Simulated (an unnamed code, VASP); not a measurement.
# Cross-check of Sb between VASP and the unnamed code, part 2 of 2

One calculation is typed for both programs; each brings its own data sets. How far apart do they land? The cell is taken from a series of runs on this material, whose earlier steps may have relaxed, scaled, displaced or heated it; both programs get it as it stands.

VASP 6.6.1 and the unnamed code.

So far: The starting structure; the unnamed code: zone-centre phonons, PBE, pair 1; VASP: zone-centre phonons, PBE, pair 1.

## (4) Differences

Known differences besides the potentials themselves: fixed occupations in the unnamed code, narrow Gaussian smearing in VASP; the unnamed code cuts the interaction across the vacuum, VASP repeats the sheet with a dipole correction (LDIPOL); the data sets hold 30 valence electrons in the unnamed code (on its PAW soft_1 files) and 10 in VASP; the cutoff is 420 eV in the unnamed code and 500 eV in VASP. Total energies have different zeros and are not compared.

Compared:

```
             quantity  unnamed  VASP  difference
optical mode 1 (cm⁻¹)   159.4  161.4     -1.25 %
optical mode 2 (cm⁻¹)   160.1  162.0     -1.18 %
optical mode 3 (cm⁻¹)   199.7  203.3     -1.77 %
```

Modes are paired by rising frequency, not by their patterns, so a pair may set unlike modes beside each other; they are those without the splitting of longitudinal modes. Where the cell holds vacuum, a pressure given here is an average over it and none of the material.

## (5) VASP: zone-centre phonons, PBE, pair 2

Second derivatives magnify differences that forces hide, and they need a tight electronic threshold.

The input, INCAR:

```
SYSTEM = Sb
PREC = Accurate
ENCUT = 500
EDIFF = 1E-08
NELM = 120
ISMEAR = 0
SIGMA = 0.01
LREAL = .FALSE.
ALGO = Normal
GGA = PE
NBANDS = 11
LORBIT = 11
LWAVE = .FALSE.
LCHARG = .FALSE.
ISIF = 2
LDIPOL = .TRUE.
IDIPOL = 3
DIPOL = 0.5 0.5 0.369
LVHAR = .TRUE.
IBRION = 8
LASPH = .TRUE.
GGA_COMPAT = .FALSE.
EFERMI = MIDGAP
NELMDL = -8
KPAR = 2
```

The input, POSCAR:

```
Sb
1.0
    4.1644901222      0.0000000000      0.0000000000
   -2.0822450611      3.5708457818      0.0000000000
    0.0000000000      0.0000000000     27.0800000000
Sb
2
Direct
    0.3328774712      0.6657549424      0.3992982400
    0.6671225288      0.3342450576      0.3392541972
```

The input, KPOINTS:

```
Automatic mesh
0
Gamma
9 9 1
0 0 0
```

Potentials, in the order of the species: Sb (PBE family, release 64).

The run is started by

```sh
$ mpirun -np 2 vasp_std
```

Numbers of over 12 decimals in the logs are rounded to 6 here.

The log of the run:

```text
[... set-up lines as in an earlier step ...]
 entering main loop
       N       E                     dE             d eps       ncg     rms          rms(c)
DAV:   1     0.565231630899E+02    0.56523E+02   -0.24231E+03   550   0.535E+02
DAV:   2    -0.306901230990E+01   -0.59592E+02   -0.53644E+02   874   0.852E+01
DAV:   3    -0.805448900491E+01   -0.49855E+01   -0.49719E+01   782   0.331E+01
DAV:   4    -0.814272833181E+01   -0.88239E-01   -0.88230E-01   669   0.536E+00
[...]
DAV:  24    -0.810287479047E+01   -0.50554E-07    0.27012E-10   683   0.521E-05    0.443E-06
DAV:  25    -0.810287480202E+01   -0.11547E-07    0.75867E-10   500   0.197E-05    0.177E-06
DAV:  26    -0.810287480614E+01   -0.41248E-08    0.79923E-10   481   0.107E-05
   1 F= -.81028748E+01 E0= -.81028748E+01  d E =0.000000E+00
 Linear response reoptimize wavefunctions to high precision
DAV:   1    -0.810287480679E+01   -0.65063E-09    0.81658E-10   539   0.376E-06
DAV:   2    -0.810287480679E+01    0.34106E-11    0.81739E-10   461   0.103E-06
 Linear response DOF=           3
 Linear response progress:
[...]
RMM:   9    -0.231364994548E-01    0.23439E-07   -0.11895E-09  1036   0.877E-05    0.126E-05
RMM:  10    -0.231365577092E-01   -0.58254E-07   -0.26571E-10  1014   0.394E-05    0.393E-06
RMM:  11    -0.231365546682E-01    0.30410E-08   -0.14974E-10  1050   0.146E-05    0.120E-06
 first order change of Fermi-energy  -0.61658E+00
 force on displaced ion       1 direction 2 :   0.000  -5.761   0.067
 Linear response progress:
  Degree of freedom:   3/  3
       N       E                     dE             d eps       ncg     rms          rms(c)
RMM:   1    -0.398836981492E-01   -0.39884E-01    0.11730E-02  1140   0.104E+00
RMM:   2    -0.390873746031E-01    0.79632E-03   -0.15177E-03  1018   0.232E-01    0.124E-01
RMM:   3    -0.373122019428E-01    0.17752E-02   -0.29842E-03  1019   0.174E-01    0.728E-02
RMM:   4    -0.370027702339E-01    0.30943E-03   -0.16163E-04   981   0.586E-02    0.366E-02
[...]
RMM:  22    -0.371074322886E-01   -0.54601E-07   -0.11600E-09   930   0.341E-06    0.463E-07
RMM:  23    -0.371074485923E-01   -0.16304E-07   -0.11970E-09   763   0.127E-06    0.546E-07
RMM:  24    -0.371074493330E-01   -0.74072E-09   -0.48472E-10   778   0.133E-06    0.150E-07
 first order change of Fermi-energy   0.22044E+01
 force on displaced ion       1 direction 3 :   0.000   0.065  -9.002
 Linear response finished
```

OUTCAR, selected parts (step 5):

```text
  Total       -0.2552824     -0.0287620      0.1323478      0.0000000     -0.0007941      0.0000000
  in kB       -1.0156635     -0.1144322      0.5265573      0.0000000     -0.0031596      0.0000000
  external PRESSURE =      -0.2011794 kB  Pullay stress =       0.0000000 kB

 POSITION                                       TOTAL-FORCE (eV/Angst)
 -----------------------------------------------------------------------------------
      0.00000      2.37731     10.81300        -0.000000     -0.000564      0.082494
      2.08225      1.19354      9.18700         0.000000      0.000564     -0.082494
 -----------------------------------------------------------------------------------
    total drift:                               -0.000000     -0.000000      0.000004

[... 1 part as in an earlier step ...]

[... 1 further part left out ...]
```

## (6) the unnamed code: zone-centre phonons, PBE, pair 2

The same cell, functional and mesh now go to the unnamed code, which takes its cutoff from its data sets.

The cell is taken from a series of runs on this material, whose earlier steps may have relaxed, scaled, displaced or heated it; both programs get it as it stands.

The input, input.yaml:

```yaml
crystal:
  lattice:
    - [4.1644901222, 0.0, 0.0]
    - [-2.0822450611, 3.5708457818, 0.0]
    - [0.0, 0.0, 27.08]
  atoms:
    - { symbol: Sb, position: [0.3328774712, 0.6657549424, 0.39929824] }
    - { symbol: Sb, position: [0.6671225288, 0.3342450576, 0.3392541972] }
  periodic: [true, true, false]
kpoints:
  mp_grid: { grid: [9, 9, 1] }
hamiltonian:
  xc: pbe
  pseudopotentials: { kind: paw, paw: { folder: soft_1 } }
scf:
  occupations: { method: fixed }
output:
  eigenvalues: true
phonons:
  method: dfpt
```

The run is started by

```sh
$ dft run input.yaml --threads 4 --pin off --max-ram 16384MiB --backend cpu --events-out ev --progress --plain --runs-dir out
```

The log of the run:

```text
[...]
Crystal: 2 atoms, lattice volume = 402.700 Å³
Basis set: ecut = 420 eV, 7775 PW (Γ), exchange–correlation on 60×60×384 points (8 copies of the dense FFT grid, shifted against one another)
Bands: 19, of which v1, the nominal top of the filled ones, is band 15 counted from 1 (14 counted from 0)
Symmetry: 4 space group operations
[...]
k-point 2: bands = [... 11 lower, -11.2419, -7.1797, -5.7467, -5.3086, -3.4195, -1.4730, -1.3777, -0.0319]
  k-point 24: bands = [... 11 lower, -12.0209, -7.4913, -7.4508, -5.6696, -2.5206, -2.3135, -1.0009, 0.9654]
[...]
ASR residual: 1.446e-4 → 0.000e0 eV/Å²; symmetrization residual: 1.929e-5 eV/Å²
[...]
ASR residual per site (eV/Å²): 1.45e-4 1.36e-4
  Γ frequencies (cm⁻¹): 0.00 0.00 0.00 157.67 158.50 197.06
[...]
[key lines of the parts left out:]
SCF converged after 9 iterations
Free energy (F): -12968.990667 eV
Fermi energy:    -4.865228 eV
```

Elapsed: 36 s, on 4 threads of Arm Neoverse V1, shared host; peak memory 1.1 GiB.

## (7) Comparison

What differs besides the data sets and the points named for the pairs above, as far as they apply: the data sets hold 30 valence electrons in the unnamed code (on its PAW soft_1 files) and 10 in VASP. Total energies have different zeros and are not compared.

Compared:

```
             quantity  unnamed  VASP  difference
optical mode 1 (cm⁻¹)   157.7  159.7     -1.25 %
optical mode 2 (cm⁻¹)   158.5  160.4     -1.19 %
optical mode 3 (cm⁻¹)   197.1  200.5     -1.74 %
```

Modes are paired by rising frequency, not by their patterns, so a pair may set unlike modes beside each other; they are those without the splitting of longitudinal modes. Where the cell holds vacuum, a pressure given here is an average over it and none of the material.

## (8) the unnamed code: zone-centre phonons, PBE, pair 3

Second derivatives magnify differences that forces hide, and they need a tight electronic threshold.

The cell is taken from a series of runs on this material, whose earlier steps may have relaxed, scaled, displaced or heated it; both programs get it as it stands.

input.yaml, the sections that differ from step 6:

```yaml
crystal:
  lattice:
    - [4.1232575468, 0.0, 0.0]
    - [-2.0616287734, 3.6065542397, 0.0]
    - [0.0, 0.0, 27.08]
  atoms:
    - { symbol: Sb, position: [0.3337758449, 0.6675516899, 0.3992981737] }
    - { symbol: Sb, position: [0.6662241551, 0.3324483101, 0.3392542635] }
  periodic: [true, true, false]
# kpoints, hamiltonian, scf, output, phonons: as in step 6
```

The log of the run:

```text
[...]
Crystal: 2 atoms, lattice volume = 402.700 Å³
Basis set: ecut = 420 eV, 7773 PW (Γ), exchange–correlation on 60×60×384 points (8 copies of the dense FFT grid, shifted against one another)
Bands: 19, of which v1, the nominal top of the filled ones, is band 15 counted from 1 (14 counted from 0)
Symmetry: 4 space group operations
[...]
k-point 24: bands = [... 11 lower, -12.0192, -7.5109, -7.4559, -5.6553, -2.5175, -2.3452, -1.1053, 0.8802]
  ° read free of the cell's end (the report's vacuum.weakly_bound_levels)
[...]
ASR residual: 1.409e-4 → 0.000e0 eV/Å²; symmetrization residual: 2.127e-5 eV/Å²
[...]
ASR residual per site (eV/Å²): 1.37e-4 1.41e-4
  Γ frequencies (cm⁻¹): 0.00 0.00 0.00 157.66 158.51 197.06
[...]
[key lines of the parts left out:]
SCF converged after 9 iterations
Free energy (F): -12968.990659 eV
Fermi energy:    -4.864492 eV
```

Wall time 34 s (4 threads of Arm Neoverse V1, shared host); peak memory 1.1 GiB.

## (9) VASP: zone-centre phonons, PBE, pair 3

The same cell, functional and mesh now go to VASP, with its own data sets.

INCAR is that of step 5.

The input, POSCAR:

```
Sb
1.0
    4.1232575468      0.0000000000      0.0000000000
   -2.0616287734      3.6065542397      0.0000000000
    0.0000000000      0.0000000000     27.0800000000
Sb
2
Direct
    0.3337758449      0.6675516899      0.3992981737
    0.6662241551      0.3324483101      0.3392542635
```

KPOINTS is that of step 5.

The run is started by

```sh
$ mpirun -np 2 vasp_std
```

The log of the run:

```text
[... set-up lines as in an earlier step ...]
 entering main loop
       N       E                     dE             d eps       ncg     rms          rms(c)
DAV:   1     0.547551990659E+02    0.54755E+02   -0.24477E+03   550   0.537E+02
DAV:   2    -0.308762454659E+01   -0.57843E+02   -0.51499E+02   859   0.836E+01
DAV:   3    -0.805795672265E+01   -0.49703E+01   -0.49592E+01   784   0.330E+01
DAV:   4    -0.814300503694E+01   -0.85048E-01   -0.85039E-01   676   0.535E+00
[...]
DAV:  24    -0.810286572925E+01   -0.51638E-07    0.26716E-10   678   0.521E-05    0.483E-06
DAV:  25    -0.810286574046E+01   -0.11210E-07    0.76227E-10   497   0.190E-05    0.169E-06
DAV:  26    -0.810286574513E+01   -0.46695E-08    0.79476E-10   471   0.112E-05
   1 F= -.81028657E+01 E0= -.81028657E+01  d E =0.000000E+00
 Linear response reoptimize wavefunctions to high precision
DAV:   1    -0.810286574571E+01   -0.57696E-09    0.82377E-10   552   0.372E-06
DAV:   2    -0.810286574569E+01    0.11141E-10    0.82060E-10   434   0.104E-06
 Linear response DOF=           3
 Linear response progress:
[...]
RMM:   9    -0.232265390365E-01    0.76279E-07   -0.13764E-09  1043   0.107E-04    0.129E-05
RMM:  10    -0.232265955793E-01   -0.56543E-07   -0.46219E-10  1015   0.449E-05    0.283E-06
RMM:  11    -0.232265923734E-01    0.32060E-08   -0.31979E-10  1059   0.141E-05    0.127E-06
 first order change of Fermi-energy   0.87149E+00
 force on displaced ion       1 direction 2 :   0.000  -5.701  -0.062
 Linear response progress:
  Degree of freedom:   3/  3
       N       E                     dE             d eps       ncg     rms          rms(c)
RMM:   1    -0.398853525712E-01   -0.39885E-01    0.11719E-02  1138   0.104E+00
RMM:   2    -0.390873610526E-01    0.79799E-03   -0.15184E-03  1018   0.232E-01    0.124E-01
RMM:   3    -0.373120192578E-01    0.17753E-02   -0.29830E-03  1019   0.174E-01    0.728E-02
RMM:   4    -0.370026992577E-01    0.30932E-03   -0.16174E-04   978   0.586E-02    0.366E-02
[...]
RMM:  22    -0.371073172311E-01   -0.54646E-07   -0.16529E-10   931   0.345E-06    0.465E-07
RMM:  23    -0.371073336319E-01   -0.16401E-07    0.65868E-11   770   0.130E-06    0.561E-07
RMM:  24    -0.371073342426E-01   -0.61066E-09   -0.44959E-10   777   0.133E-06    0.145E-07
 first order change of Fermi-energy   0.21914E+01
 force on displaced ion       1 direction 3 :  -0.000  -0.064  -9.002
 Linear response finished
```

Parts of OUTCAR (step 9):

```text
  Total       -0.0260845     -0.2578472      0.1324186      0.0000000      0.0010147      0.0000000
  in kB       -0.1037796     -1.0258679      0.5268389      0.0000000      0.0040370      0.0000000
  external PRESSURE =      -0.2009362 kB  Pullay stress =       0.0000000 kB

 POSITION                                       TOTAL-FORCE (eV/Angst)
 -----------------------------------------------------------------------------------
     -0.00000      2.40756     10.81299         0.000000      0.000688      0.082506
      2.06163      1.19899      9.18701         0.000000     -0.000688     -0.082506
 -----------------------------------------------------------------------------------
    total drift:                               -0.000000      0.000000      0.000004

[... 1 part as in an earlier step ...]

[... 1 further part left out ...]
```

## (10) Comparison

What differs besides the data sets and the points named for the pairs above, as far as they apply: the data sets hold 30 valence electrons in the unnamed code (on its PAW soft_1 files) and 10 in VASP. Total energies have different zeros and are not compared.

The two programs side by side:

```
             quantity  unnamed  VASP  difference
optical mode 1 (cm⁻¹)   157.7  159.6     -1.19 %
optical mode 2 (cm⁻¹)   158.5  160.5     -1.24 %
optical mode 3 (cm⁻¹)   197.1  200.5     -1.74 %
```

Modes are paired by rising frequency, not by their patterns, so a pair may set unlike modes beside each other; they are those without the splitting of longitudinal modes. Where the cell holds vacuum, a pressure given here is an average over it and none of the material.

## (11) Summary of results

```
r.m.s. difference of the optical zone-centre modes, each program's sorted by frequency (zone-centre phonons, PBE, pair 1) : 2.6 cm⁻¹
difference in optical mode 3 (zone-centre phonons, PBE, pair 1)                                                           : -1.8 %
r.m.s. difference of the optical zone-centre modes, each program's sorted by frequency (zone-centre phonons, PBE, pair 2) : 2.6 cm⁻¹
difference in optical mode 3 (zone-centre phonons, PBE, pair 2)                                                           : -1.7 %
r.m.s. difference of the optical zone-centre modes, each program's sorted by frequency (zone-centre phonons, PBE, pair 3) : 2.6 cm⁻¹
difference in optical mode 3 (zone-centre phonons, PBE, pair 3)                                                           : -1.7 %
```

In words: The r.m.s. difference of the optical zone-centre modes, each program's sorted by frequency is 2.6 cm⁻¹ (zone-centre phonons, PBE, pair 1). The data sets hold unlike numbers of valence electrons (30 in the unnamed code and 10 in VASP), so part of the differences may come from the potentials. Among the rows given in per cent, the largest difference of the zone-centre phonons, PBE, pair 1 pair is in optical mode 3, -1.8 %. Among the rows given in per cent, the largest difference of the zone-centre phonons, PBE, pair 2 pair is in optical mode 3, -1.7 %. Among the rows given in per cent, the largest difference of the zone-centre phonons, PBE, pair 3 pair is in optical mode 3, -1.7 %. 1 further pair of this series is not shown here. Such differences can come from data sets, numerical settings and the points named under the comparisons, not from the functional's error against experiment.

## A check: the dipole correction in a response run

The input of VASP's phonon run in step 5 combines linear response (IBRION = 8) with the dipole correction (LDIPOL). VASP doesn't warn of that, but in this version the combination can spoil the modes that move atoms along the normal.

The rerun leaves the dipole correction out. Changes to INCAR:

```diff
-LDIPOL = .TRUE.
-IDIPOL = 3
-DIPOL = 0.5 0.5 0.369
-LVHAR = .TRUE.
-KPAR = 2
+KPAR = 4
```

KPAR shares the k points among the ranks. The runs side by side:

| run | LDIPOL |
| --- | --- |
| first run | on |
| rerun | off |
| finite displacements | on |

The modes in cm⁻¹, with imaginary ones negative and each column sorted, so that a row need not be the same vibration throughout:

| no. | first run | rerun | finite displacements | unnamed code, unchanged |
| --- | --- | --- | --- | --- |
| 1 | 0.0 | 0.0 | 0.0 | 0.0 |
| 2 | 0.0 | 0.0 | 0.0 | 0.0 |
| 3 | 0.0 | 0.0 | 0.0 | 0.0 |
| 4 | 159.7 | 159.7 | 159.5 | 157.7 |
| 5 | 160.4 | 160.4 | 160.4 | 158.5 |
| 6 | 200.5 | 200.4 | 200.4 | 197.1 |

Finite displacements (IBRION = 6) are an independent check, and do work with the dipole correction. Row by row, the rerun and that check differ by at most 0.2 cm⁻¹. The first run was on 2 MPI ranks of Intel Xeon Platinum 8488C (Sapphire Rapids), shared host. The new runs used another build of VASP 6.6.1, on 4 MPI ranks of AMD EPYC (Zen 3) in a virtual machine, shared host.

Other runs of this study shared this setting, and were rerun too (modes are numbered from the lowest):

| run | quantity | first | rerun |
| --- | --- | --- | --- |
| PBE phonon run, first cell vector 4.123 Å | mode 4 (cm⁻¹) | 161.4 | 161.4 |
|  | mode 5 (cm⁻¹) | 162.0 | 162.0 |
| PBE phonon run, first cell vector 4.123 Å (step 9) | mode 4 (cm⁻¹) | 159.6 | 159.6 |
|  | mode 6 (cm⁻¹) | 200.5 | 200.4 |

Row by row, the first run and the rerun differ by at most 0.2 cm⁻¹. Row by row, the rerun and the unnamed code differ by at most 3.4 cm⁻¹. The other numbers above are still those of the first settings.

[Lines on the potential files, build, host, timing and source positions are cut from VASP's logs without a mark.]

[Logs are printed without paths, hosts, clocks, repeated set-up lines and the standing remarks that a program may print on its own settings, such as how far it seeks lower states.]

[Hosts, paths, dates, database ids (printed as entryN), source tags and the programs' standing remarks are cut or masked in the printed files.]

[VASP runs that did not converge can be left out without a line of their own.]
